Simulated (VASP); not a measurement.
# Te2Mo: input slips in a band-gap run and what they do, part 2 of 2

Some runs for the gap of Te2Mo get a fault in the input on purpose. Which of them show, and how? The starting structure is a measured crystal structure from the Crystallography Open Database. Cell and atoms stay as given unless a step says otherwise.

VASP 6.6.1.

Results so far: reference 0.704 eV; a k mesh far too coarse and no band path 1.920 eV.

The database entry behind the starting cell has ideal inner coordinates that were not refined, so it need not match the best structure at ambient conditions.

### 5. Bands with a cutoff far too low

Level of this step: LDA, spin-polarised from an antiferromagnetic start; plane waves and PAW (Te, Mo_sv) (VASP).

A slip made on purpose: a cutoff far too low. Against step 2 the input has ENCUT = 110 (also changed: NELM).

Contents of INCAR:

```
SYSTEM = Te2Mo
PREC = Accurate
ENCUT = 110
EDIFF = 1E-06
NELM = 60
ISMEAR = 0
SIGMA = 0.03
LREAL = .FALSE.
ALGO = Normal
GGA = CA
NBANDS = 45
ISPIN = 2
MAGMOM = 0 0 0 0 1 -1
LMAXMIX = 4
LORBIT = 11
LWAVE = .FALSE.
LCHARG = .FALSE.
KPAR = 4
```

Contents of POSCAR:

```
Te2Mo
1.0
    3.5190000000      0.0000000000      0.0000000000
   -1.7595000000      3.0475433959      0.0000000000
    0.0000000000      0.0000000000     13.9640000000
Te Mo
4 2
Direct
    0.6666666667      0.3333333333      0.3750000000
    0.3333333333      0.6666666667      0.8750000000
    0.6666666667      0.3333333333      0.1250000000
    0.3333333333      0.6666666667      0.6250000000
    0.6666666667      0.3333333333      0.7500000000
    0.3333333333      0.6666666667      0.2500000000
```

Contents of KPOINTS:

```
Automatic mesh
0
Gamma
8 8 2
0 0 0
```

Contents of KPOINTS_OPT:

```
Line mode
8
Line-mode
Reciprocal
  0.00000000   0.00000000   0.00000000 GAMMA
  0.50000000   0.00000000   0.00000000 M

  0.50000000   0.00000000   0.00000000 M
  0.33333333   0.33333333   0.00000000 K

  0.33333333   0.33333333   0.00000000 K
  0.00000000   0.00000000   0.00000000 GAMMA

  0.00000000   0.00000000   0.00000000 GAMMA
  0.00000000   0.00000000   0.50000000 A

  0.00000000   0.00000000   0.50000000 A
  0.50000000   0.00000000   0.50000000 L

  0.50000000   0.00000000   0.50000000 L
  0.33333333   0.33333333   0.50000000 H

  0.33333333   0.33333333   0.50000000 H
  0.00000000   0.00000000   0.50000000 A

  0.50000000   0.00000000   0.50000000 L
  0.50000000   0.00000000   0.00000000 M

  0.33333333   0.33333333   0.00000000 K
  0.33333333   0.33333333   0.50000000 H
```

PAW data sets: Te and Mo_sv (LDA family, release 64).

Command:

```bash
> mpirun -np 4 vasp_std
```

The program printed:

```text
[... set-up lines as in an earlier step ...]
 entering main loop
       N       E                     dE             d eps       ncg     rms          rms(c)
DAV:   1     0.144592368623E+03    0.14459E+03   -0.11854E+04  4639   0.309E+02
DAV:   2    -0.987130389036E+01   -0.15446E+03   -0.14969E+03  4399   0.132E+02
DAV:   3    -0.140618823774E+02   -0.41906E+01   -0.41616E+01  4291   0.205E+01
DAV:   4    -0.140846517539E+02   -0.22769E-01   -0.22761E-01  4188   0.145E+00
[...]
DAV:  16     0.125625665831E+02    0.88526E-05   -0.15384E-05  4151   0.207E-02    0.589E-02
DAV:  17     0.125625804336E+02    0.13851E-04   -0.34253E-06  3675   0.623E-03    0.419E-02
DAV:  18     0.125625809031E+02    0.46954E-06   -0.10945E-06  2416   0.439E-03
   1 F= 0.12562581E+02 E0= 0.12563213E+02  d E =-.126386E-02  mag=    -0.0000
 Start KPOINTS_OPT (optional k-point list driver)
k-point batch [1-20\72]
       N       E                     dE             ncg
DAV:   1    -0.493200160729E+04   -0.18165E+05     4703
DAV:   2    -0.821110462657E+04   -0.32791E+04     4367
DAV:   3    -0.830268783205E+04   -0.91583E+02     4193
DAV:   4    -0.830319050394E+04   -0.50267E+00     4194
DAV:   5    -0.830319341538E+04   -0.29114E-02     4167
DAV:   6    -0.830319344040E+04   -0.25022E-04     3869
DAV:   7    -0.830319344069E+04   -0.29229E-06     3225
[...]
k-point batch [61-72\72]
       N       E                     dE             ncg
DAV:   1     0.803779358342E+03   -0.13868E+05     2818
DAV:   2    -0.114384619483E+04   -0.19476E+04     2616
DAV:   3    -0.119947175428E+04   -0.55626E+02     2430
DAV:   4    -0.119976267984E+04   -0.29093E+00     2455
DAV:   5    -0.119976409284E+04   -0.14130E-02     2405
DAV:   6    -0.119976410282E+04   -0.99771E-05     2332
DAV:   7    -0.119976410293E+04   -0.10667E-06     1808
```

The job ended after 18 s (4 MPI ranks of AMD EPYC 7R43, shared host; peak memory 0.49 GiB).

Parts of OUTCAR (step 5):

```text
  Total     -363.4754071   -363.4754071   -359.2789685      0.0000000      0.0000000      0.0000000
  in kB    -3888.7194162  -3888.7194162  -3843.8229201      0.0000000      0.0000000      0.0000000
  external PRESSURE =   -3873.7539175 kB  Pullay stress =       0.0000000 kB

 POSITION                                       TOTAL-FORCE (eV/Angst)
 -----------------------------------------------------------------------------------
      1.75950      1.01585      5.23650         0.000000     -0.000000     -0.255923
     -0.00000      2.03170     12.21850        -0.000000      0.000000     -0.255923
      1.75950      1.01585      1.74550         0.000000     -0.000000      0.255923
     -0.00000      2.03170      8.72750        -0.000000      0.000000      0.255923
      1.75950      1.01585     10.47300        -0.000000      0.000000     -0.000000
     -0.00000      2.03170      3.49100         0.000000     -0.000000     -0.000000
 -----------------------------------------------------------------------------------
    total drift:                               -0.000000      0.000000     -0.000000

  FREE ENERGIE OF THE ION-ELECTRON SYSTEM (eV)
  ---------------------------------------------------
  free  energy   TOTEN  =        12.5625809031 eV

  energy  without entropy=       12.5638447606  energy(sigma->0) =       12.56321283

 magnetization (x)
# of ion       s       p       d       tot
------------------------------------------
    1        0.000   0.000  -0.000   0.000
    2       -0.000  -0.000   0.000  -0.000
    3        0.000   0.000  -0.000   0.000
    4       -0.000  -0.000   0.000  -0.000
    5        0.000   0.000   0.000   0.000
    6       -0.000  -0.000  -0.000  -0.000
--------------------------------------------------
tot          0.000   0.000   0.000   0.000

[... 1 part as in an earlier step ...]

[... 2 further parts left out ...]
[key lines of the parts left out:]
E-fermi :   8.2340
```

With a cutoff far too low there is no gap to read, since by its occupations the run counts as a metal (its levels may still leave one).

### 6. Bands with spin polarisation switched off

A slip made on purpose: spin polarisation switched off. Against step 2 the input has no ISPIN and no MAGMOM (also changed: NBANDS and LMAXMIX).

Contents of INCAR:

```
SYSTEM = Te2Mo
PREC = Accurate
ENCUT = 350
EDIFF = 1E-06
NELM = 100
ISMEAR = 0
SIGMA = 0.03
LREAL = .FALSE.
ALGO = Normal
GGA = CA
NBANDS = 42
LORBIT = 11
LWAVE = .FALSE.
LCHARG = .FALSE.
KPAR = 4
```

POSCAR is that of step 5.

KPOINTS is that of step 5.

KPOINTS_OPT is that of step 5.

Command:

```bash
> mpirun -np 4 vasp_std
```

The program printed:

```text
[... set-up lines as in an earlier step ...]
 entering main loop
       N       E                     dE             d eps       ncg     rms          rms(c)
DAV:   1     0.302759716682E+03    0.30276E+03   -0.22008E+04  1960   0.815E+02
DAV:   2    -0.275610963923E+02   -0.33032E+03   -0.31604E+03  2016   0.247E+02
DAV:   3    -0.422457171107E+02   -0.14685E+02   -0.14484E+02  1988   0.469E+01
DAV:   4    -0.425003049784E+02   -0.25459E+00   -0.25443E+00  2020   0.628E+00
[...]
DAV:  12    -0.411794304731E+02    0.31307E-05   -0.99249E-05  1890   0.402E-02    0.144E-01
DAV:  13    -0.411793774686E+02    0.53004E-04   -0.20517E-04  1792   0.764E-02    0.116E-02
DAV:  14    -0.411793776793E+02   -0.21065E-06   -0.83206E-06  1760   0.137E-02
   1 F= -.41179378E+02 E0= -.41179378E+02  d E =-.882026E-30
 Start KPOINTS_OPT (optional k-point list driver)
k-point batch [1-20\72]
       N       E                     dE             ncg
DAV:   1    -0.131201216388E+04   -0.24385E+05     1984
DAV:   2    -0.788430536590E+04   -0.65723E+04     2016
DAV:   3    -0.819811187985E+04   -0.31381E+03     1998
DAV:   4    -0.820365258947E+04   -0.55407E+01     1936
DAV:   5    -0.820380187940E+04   -0.14929E+00     2004
DAV:   6    -0.820380733382E+04   -0.54544E-02     2020
DAV:   7    -0.820380755800E+04   -0.22418E-03     1976
DAV:   8    -0.820380756926E+04   -0.11255E-04     1542
DAV:   9    -0.820380756990E+04   -0.64047E-06     1270
[...]
k-point batch [61-72\72]
       N       E                     dE             ncg
DAV:   1     0.571673940086E+04   -0.19553E+05     1192
DAV:   2     0.191504621537E+04   -0.38017E+04     1202
DAV:   3     0.172742834774E+04   -0.18762E+03     1168
DAV:   4     0.172398244334E+04   -0.34459E+01     1116
DAV:   5     0.172389491678E+04   -0.87527E-01     1136
DAV:   6     0.172389133029E+04   -0.35865E-02     1156
DAV:   7     0.172389116117E+04   -0.16913E-03     1144
DAV:   8     0.172389115280E+04   -0.83640E-05      890
DAV:   9     0.172389115237E+04   -0.42727E-06      684
```

It took 63 s on 4 MPI ranks; peak memory 0.89 GiB.

From OUTCAR (step 6):

```text
  Total       -0.8126709     -0.8126709      2.9236357     -0.0000000     -0.0000000      0.0000000
  in kB       -8.6945334     -8.6945334     31.2791419     -0.0000000     -0.0000000      0.0000000
  external PRESSURE =       4.6300250 kB  Pullay stress =       0.0000000 kB

 POSITION                                       TOTAL-FORCE (eV/Angst)
 -----------------------------------------------------------------------------------
      1.75950      1.01585      5.23650        -0.000000      0.000000      0.606824
     -0.00000      2.03170     12.21850         0.000000      0.000000      0.606824
      1.75950      1.01585      1.74550        -0.000000      0.000000     -0.606824
     -0.00000      2.03170      8.72750         0.000000      0.000000     -0.606824
      1.75950      1.01585     10.47300        -0.000000      0.000000     -0.000000
     -0.00000      2.03170      3.49100         0.000000     -0.000000     -0.000000
 -----------------------------------------------------------------------------------
    total drift:                               -0.000000      0.000000     -0.000000

  FREE ENERGIE OF THE ION-ELECTRON SYSTEM (eV)
  ---------------------------------------------------
  free  energy   TOTEN  =       -41.1793776793 eV

  energy  without entropy=      -41.1793776793  energy(sigma->0) =      -41.17937768

[... 1 part as in an earlier step ...]

[... 2 further parts left out ...]
[key lines of the parts left out:]
E-fermi :   8.3282
```

With spin polarisation switched off the gap is 0.704 eV, +0.000 eV from the reference.

### 7. All runs side by side

```csv
run,ended,gap (eV),change (eV),core minutes
reference,converged,0.704,-,9.8
a hybrid's name typed into the meta-GGA tag,stopped by VASP,-,-,0.253
a k mesh far too coarse and no band path,converged,1.92,1.216,0.24
a cutoff far too low,converged,none,-,1.17
spin polarisation switched off,converged,0.704,0.0,4.2
```

Core minutes are wall time times ranks of the run shown, on a shared host.

### 8. Summary of results

```yaml
reference_gap: 0.704 eV
gap_with_a_k_mesh_far_too_coarse_and_no_band_path: 1.920 eV
gap_with_a_cutoff_far_too_low: none to read from the occupations
gap_with_spin_polarisation_switched_off: 0.704 eV
run_with_a_hybrid_s_name_typed_into_the_meta_gga_tag: stopped by VASP
```

In words: VASP stopped by itself in the run with a hybrid's name typed into the meta-GGA tag. Finished, but with signs in the output that stand out against the reference: a k mesh far too coarse and no band path, with the gap changed by +1.22 eV (signs: a stress of up to 20.0 GPa and forces of up to 3.85 eV/Å); a cutoff far too low, with no gap to read, since by its occupations the run counts as a metal (its levels may still leave one) (signs: a stress of up to 388.9 GPa). Little came of spin polarisation switched off in this material. The reference holds hardly any moment itself, so leaving spin out changes little against it; other magnetic starts weren't tried. Further runs on this material are not shown.

[Lines on the potential files, build, host, timing and source positions are cut from VASP's logs without a mark.]

[Logs are printed without paths, hosts, clocks, repeated set-up lines and the standing remarks that a program may print on its own settings, such as how far it seeks lower states.]

[Hosts, paths, dates, database ids (printed as entryN), source tags and the programs' standing remarks are cut or masked in the printed files.]
